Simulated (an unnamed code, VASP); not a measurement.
# Cross-check of W2N between VASP and the unnamed code, part 2 of 2

One calculation is typed for both programs; each brings its own data sets. How far apart do they land? The cell is taken from a series of runs on this material, whose earlier steps may have relaxed, scaled, displaced or heated it; both programs get it as it stands.

VASP 6.6.1 and the unnamed code.

So far: The structure; VASP: zone-centre phonons, PBE.

**3. The unnamed code: zone-centre phonons, PBE**

Level of this step: the unnamed code beside VASP: Kohn-Sham DFT, plane waves, PBE (unnamed code).

The unnamed code runs on its PAW soft_1 files.

The same cell, functional, mesh and smearing now go to the unnamed code, which takes its cutoff from its data sets.

input.yaml

```yaml
crystal:
  lattice:
    - [2.8352670968, 0.0, 0.0]
    - [-1.4176335484, 2.4554133323, 0.0]
    - [0.0, 0.0, 29.6237063742]
  atoms:
    - { symbol: "N", position: [0.0, 0.0, 0.3375674831] }
    - { symbol: W, position: [0.3333333333, 0.6666666667, 0.3850938461] }
    - { symbol: W, position: [0.6666666667, 0.3333333333, 0.2900411201] }
  periodic: [true, true, false]
kpoints:
  mp_grid: { grid: [18, 18, 1] }
hamiltonian:
  xc: pbe
  pseudopotentials: { kind: paw, paw: { folder: soft_1 } }
scf:
  occupations: { method: methfessel_paxton, width: 0.2 }
output:
  eigenvalues: true
phonons:
  method: dfpt
```

On the command line:

```bash
$ dft run input.yaml --threads 4 --pin off --max-ram 16384MiB --backend cpu --events-out ev --progress --plain --runs-dir out
```

Numbers of over 12 decimals in the logs are rounded to 6 here.

What it wrote:

```text
Warning: crystal.symmetry: narrowed to the stabiliser of the run's FFT grids — unitary ops 12 → 6. A phonons.method: dfpt run fills in the rows of the dynamical matrix that it does not solve by its symmetry operations, which is exact only for operations that map its FFT grids onto themselves: filled in by any other, the frequencies could depend on the order in which like atoms are typed, or, by more than the grids' own error, on where the crystal sits among the grids' points. Excluded: 6 operations. The run can therefore solve more perturbations, solve them on more k-points, or both, and cost more. [rest of the remark cut]
Engine: dft, aarch64-unknown-linux-gnu
Pseudopotentials: kind: paw
Pseudopotential: N, paw, valence charge 5, recommended cutoff 420 eV (normal), soft_1/N.paw
Pseudopotential: W, paw, valence charge 14, recommended cutoff 420 eV (normal), soft_1/W.paw
Functional definition: PBE
  parameter kappa = 0.804
  parameter beta = 0.066725
  exchange = pbe_x(kappa = kappa, mu = beta*pi^2/3)
  correlation = pbe_c(beta = beta)
Crystal: 3 atoms, lattice volume = 206.233 Å³
Basis set: ecut = 420 eV, 4059 PW (Γ), exchange–correlation on 40×40×400 points (8 copies of the dense FFT grid, shifted against one another)
Bands: 21, of which v1, the nominal top of the filled ones, is band 17 counted from 1 (16 counted from 0)
Symmetry: 12 space group operations
k-points: 91 of 324 (irreducible under 2 space group operations, time reversal used)
Non-local potential: N, projectors of the file, l = 0: 2, l = 1: 2, l = 2: 1
Non-local potential: W, projectors of the file, l = 0: 3, l = 1: 2, l = 2: 2, l = 3: 1
PAW form: soft (Blöchl's): semilocal exchange-correlation on the pseudo side does not see the compensation charge
PAW one-centre angular grid: N, 110 points (default); XC on 64 Gauss nodes
PAW one-centre angular grid: W, 590 points (default); XC on 64 Gauss nodes
Initial density: superposition of atomic densities (neutral atoms: chi_scale 0, normalization atom)
Initial wavefunctions: pseudopotential atomic-orbital guess
Functional: x = pbe(κ = 0.804, μ = 0.219515), c = pbe(β = 0.066725)
SCF iter   1: F=—  HF=-21154.794640 eV  |F-HF|=—  |Δ(HF+E_count)|=         —  Δρ=5.36e-2  dr2=8.02e0  ethr=3.10e-3  ⟨swp⟩=11.6  Hψ=15669  notcnv=0
preconditioner: auto → LDOS  [metal: Δε(μ)=0.013 eV  Ē_g=8.229 eV  σ=0.200 eV  W_gap=0.06  n_scr=18 (ndim 8)  ℏωp=10.7 eV  f_vac=0.739  D(μ)=2.02/eV (n_scr^D=12)  β→1.0]
SCF iter   2: F=—  HF=-21153.208959 eV  |F-HF|=—  |Δ(HF+E_count)|=    1.59e0  S|Δr|=    0.00e0  Δρ=2.92e-2  dr2=1.47e0  ethr=3.10e-3  ⟨swp⟩=11.7  Hψ=24257  notcnv=0
automatic band count: the SCF goes on with 25 bands, as 21 were too few: they end inside the smearing window of the response
SCF iter   3: F=—  HF=-21152.910547 eV  |F-HF|=—  |Δ(HF+E_count)|=   2.98e-1  S|Δr|=    0.00e0  Δρ=3.90e-3  dr2=3.39e-2  ethr=3.10e-3  ⟨swp⟩=3.3  Hψ=5383  notcnv=0  defer=167
SCF iter   4: F=—  HF=-21152.916804 eV  |F-HF|=—  |Δ(HF+E_count)|=   6.26e-3  S|Δr|=    0.00e0  Δρ=1.61e-3  dr2=7.17e-3  ethr=1.03e-4  ⟨swp⟩=3.3  Hψ=4504  notcnv=0  defer=167
SCF iter   5: F=—  HF=-21152.914797 eV  |F-HF|=—  |Δ(HF+E_count)|=   2.01e-3  S|Δr|=    0.00e0  Δρ=5.92e-4  dr2=3.39e-4  ethr=2.17e-5  ⟨swp⟩=4.1  Hψ=4842  notcnv=0  defer=167
SCF iter   6: F=—  HF=-21152.914946 eV  |F-HF|=—  |Δ(HF+E_count)|=   1.49e-4  S|Δr|=    0.00e0  Δρ=3.40e-4  dr2=2.28e-4  ethr=1.03e-6  ⟨swp⟩=3.3  Hψ=4533  notcnv=0  defer=167
SCF iter   7: F=—  HF=-21152.914880 eV  |F-HF|=—  |Δ(HF+E_count)|=   6.68e-5  S|Δr|=    0.00e0  Δρ=1.12e-4  dr2=1.81e-5  ethr=6.91e-7  ⟨swp⟩=4.0  Hψ=4454  notcnv=0  defer=167
SCF iter   8: F=—  HF=-21152.914879 eV  |F-HF|=—  |Δ(HF+E_count)|=   5.29e-7  S|Δr|=    0.00e0  Δρ=1.55e-5  dr2=7.41e-7  ethr=5.50e-8  ⟨swp⟩=3.3  Hψ=4471  notcnv=0  defer=167
SCF iter   9: F=—  HF=-21152.914855 eV  |F-HF|=—  |Δ(HF+E_count)|=   2.40e-5  S|Δr|=    0.00e0  Δρ=7.81e-6  dr2=6.94e-8  ethr=2.25e-9  ⟨swp⟩=4.2  Hψ=4726  notcnv=0  defer=167
SCF iter  10: F=—  HF=-21152.914855 eV  |F-HF|=—  |Δ(HF+E_count)|=   4.47e-9  S|Δr|=    0.00e0  Δρ=8.01e-7  dr2=8.78e-10  ethr=2.10e-10  ⟨swp⟩=3.3  Hψ=4449  notcnv=0  defer=167
SCF iter  11: F=—  HF=-21152.914855 eV  |F-HF|=—  |Δ(HF+E_count)|=   4.91e-9  S|Δr|=    0.00e0  Δρ=1.66e-7  dr2=3.90e-11  ethr=2.66e-12  ⟨swp⟩=4.6  Hψ=5721  notcnv=0  defer=167
SCF iter  12: F=-21152.914855 eV  HF=-21152.914855 eV  |F-HF|=7.64e-11  |Δ(HF+E_count)|=  6.69e-10  S|Δr|=    0.00e0  Δρ=2.71e-8  dr2=1.07e-12  ethr=1.00e-12  ⟨swp⟩=26.2  Hψ=20846  notcnv=0
SCF 1 converged in 12 iterations: F = -21152.914855 eV  dr2 = 1.07e-12
  greatest PAW one-centre occupation: 0.999 electrons in one spin orbital (limit 2), on the W atom at site 2 (counted from 0), in its partial waves of l = 0
DFPT response loops at Γ: preconditioner auto → none (partly filled bands, converged f_vac=0.743); β = 0.50; Broyden in place of MSR1
SCF converged after 12 iterations
Stability not checked: this state was not tested for a lower state beside it, because cold or Methfessel-Paxton smearing, or corrected tetrahedra, fill the levels in a way that the test cannot read (fill_not_monotonic; see scf.lower_state_search)
Free energy (F): -21152.914855 eV
Harris-Foulkes:  -21152.914855 eV  (|F-HF|=7.64e-11)
Internal energy: -21152.918204 eV  (E = F + TS)
E sigma→0 (E₀):  -21152.915692 eV
Entropy (-TS):   0.003349 eV (1.116 meV/atom)
Fermi energy:    -5.202623 eV
Step filling:    the computed levels leave a gap of 0.0000 eV = 0.0 smearing widths at the electron count; against every level under it full and every level over it empty, smearing changes F+E_penalty+E_count by +2.783 meV and its σ→0 estimate by +1.946 meV
--- Per-component energies (eV) ---
  E_band       = -1033.600921
  E_kinetic    = 967.221490
  E_local      = -83662.731761  (includes V_loc(G=0)·N_el)
  E_nonlocal   = -15.339778
  E_hartree    = 41277.033368
  E_xc         = -590.890051
  E_vxc        = -532.869268  (∫ρ·V_xc dr)
  E_paw        = -17283.084463  (= ΣΔE_a)
  E_vpaw       = -343.949323  (= ΣTr[D̂ρ^β])
  E_aug_tail   = 0.001108  (compensation charges beyond the density's cutoff)
  E_ewald      = 38154.871882
  E_smearing   = 0.003349  (= −TS)
  E_closure    = 0.000000  (closes the sum)
  Σ components = -21152.914855   (vs F -21152.914855, Δ=0.00e0)
--- Band table (eV; the first three rows and the last of 91) ---
  k-point 0: bands = [... 13 lower, -6.7344, -6.5201, -6.3265, -6.3265, -5.9757, -4.5824, -4.5824, -4.0017, ... 4 higher]
  k-point 1: bands = [... 13 lower, -6.8173, -6.6322, -6.5327, -6.2156, -5.7348, -4.7520, -4.6588, -3.8754, ... 4 higher]
  k-point 2: bands = [... 13 lower, -7.3991, -6.7791, -6.4115, -5.8875, -5.5209, -4.9818, -4.7219, -3.6643, ... 4 higher]
  k-point 90: bands = [... 13 lower, -7.2144, -7.0423, -6.5228, -4.9819, -4.0557, -3.5718, -2.2764, -2.1166, ... 4 higher]
  ° read free of the cell's end (the report's vacuum.weakly_bound_levels)
--- Phonons (Γ-DFPT): 6 representative perturbations + reference, on 91 of 324 k-points (Σ response iterations 33) ---
  ASR residual: 5.436e-5 → 0.000e0 eV/Å²; symmetrization residual: 1.471e-5 eV/Å²
  The last average, over the group as it would stand without the narrowing to the FFT grids, took up to 2.374e-6 eV/Å² of the zone centre's force constants
  ASR residual per site (eV/Å²): 2.02e-5 5.44e-5 4.96e-5
  Γ frequencies (cm⁻¹): 0.00 0.00 0.00 84.90 84.90 135.73 273.09 273.09 598.62
  non-analytic LO–TO correction: not included (Born effective charges unavailable; polar crystals: no LO–TO splitting at Γ)
```

It took 99 s on 4 threads of Arm Neoverse V1, shared host; peak memory 1.4 GiB.

Reading the cycles: dr2 is the Hartree energy of the density residual (eV), the measure of convergence; HF is the Harris–Foulkes estimate of the energy, which meets the free energy F at convergence.

**4. Side by side**

Known differences besides the potentials themselves: the unnamed code cuts the interaction across the vacuum, VASP repeats the sheet with a dipole correction (LDIPOL); the data sets hold 33 valence electrons in the unnamed code (on its PAW soft_1 files) and 17 in VASP; the cutoff is 420 eV in the unnamed code and 600 eV in VASP. Total energies have different zeros and are not compared.

Compared:

```tsv
quantity	unnamed code	VASP	difference
frequency 1 of the sorted lists (cm⁻¹)	0.0	-35.8	+35.8
```

That frequency is where the two lists differ most. Here are all the zone-centre modes by rising frequency (cm⁻¹; imaginary ones negative). Three are rigid translations and should lie at zero:

```tsv
program	modes
unnamed code	0.0, 0.0, 0.0, 84.9, 84.9, 135.7, 273.1, 273.1, 598.6
VASP	-35.8, 0.0, 0.0, 87.5, 87.5, 136.9, 287.8, 287.8, 567.2
```

Not compared: the zone-centre modes one by one (VASP has an acoustic mode far from zero). Where the cell holds vacuum, a pressure given here is an average over it and none of the material.

**5. Results**

| Property | Result |
| --- | --- |
| difference in frequency 1 of the sorted lists (zone-centre phonons, PBE) | 36 cm⁻¹ |

The difference in frequency 1 of the sorted lists is 36 cm⁻¹ (zone-centre phonons, PBE). The data sets hold unlike numbers of valence electrons (33 in the unnamed code and 17 in VASP), so part of the differences may come from the potentials. What causes the difference of the zone-centre phonons, PBE pair stays open here. Such differences can come from data sets, numerical settings and the points named under the comparisons, not from the functional's error against experiment.

**Rerun: the dipole correction in a response run**

The run discussed here is from an earlier part, so its input isn't shown above.

The input of VASP's phonon run of W2N at PBE combines linear response (IBRION = 8) with the dipole correction (LDIPOL). VASP doesn't warn of that, but in this version the combination can spoil the modes that move atoms along the normal. The modes show it: a free slab can be moved in any direction at no cost, so three of them must be zero, yet only two lie within 10 cm⁻¹ of zero.

The rerun leaves the dipole correction out. Changes to INCAR:

```diff
-LDIPOL = .TRUE.
-IDIPOL = 3
-DIPOL = 0.5 0.5 0.338
-LVHAR = .TRUE.
-KPAR = 2
+KPAR = 8
```

KPAR shares the k points among the ranks. The runs of the test:

| run | LDIPOL |
| --- | --- |
| first run | on |
| rerun | off |
| finite displacements | on |

The modes in cm⁻¹, with imaginary ones negative and each column sorted, so that a row need not be the same vibration throughout:

| no. | first run | rerun | finite displacements | unnamed code, unchanged |
| --- | --- | --- | --- | --- |
| 1 | -35.8 | -0.2 | -0.1 | 0.0 |
| 2 | 0.0 | 0.0 | -0.1 | 0.0 |
| 3 | 0.0 | 0.0 | 0.0 | 0.0 |
| 4 | 87.5 | 87.5 | 87.4 | 84.9 |
| 5 | 87.5 | 87.5 | 87.4 | 84.9 |
| 6 | 136.9 | 136.8 | 137.0 | 135.7 |
| 7 | 287.8 | 287.8 | 285.4 | 273.1 |
| 8 | 287.8 | 287.8 | 285.4 | 273.1 |
| 9 | 567.2 | 612.5 | 612.7 | 598.6 |

Finite displacements (IBRION = 6) are an independent check, and do work with the dipole correction. Row by row, the rerun and that check differ by at most 2.4 cm⁻¹. The first run was on 2 MPI ranks of Intel Xeon Platinum 8259CL at 2.50GHz (Skylake/Cascade Lake), shared host. The new runs used another build of VASP 6.6.1, on 8 MPI ranks of AMD EPYC (Zen 3) in a virtual machine, shared host.

Row by row, the first run and the rerun differ most at no. 1 (-35.8 against -0.2 cm⁻¹) and no. 9 (567.2 against 612.5 cm⁻¹). Row by row, the rerun and the unnamed code differ most at no. 7 (287.8 against 273.1 cm⁻¹), no. 8 (287.8 against 273.1 cm⁻¹) and no. 9 (612.5 against 598.6 cm⁻¹). The new values replace the first ones. The other numbers above are still those of the first settings.

[Lines on the potential files, build, host, timing and source positions are cut from VASP's logs without a mark.]

[Logs are printed without paths, hosts, clocks, repeated set-up lines and the standing remarks that a program may print on its own settings, such as how far it seeks lower states.]

[Hosts, paths, dates, database ids (printed as entryN), source tags and the programs' standing remarks are cut or masked in the printed files.]

[VASP runs that did not converge can be left out without a line of their own.]
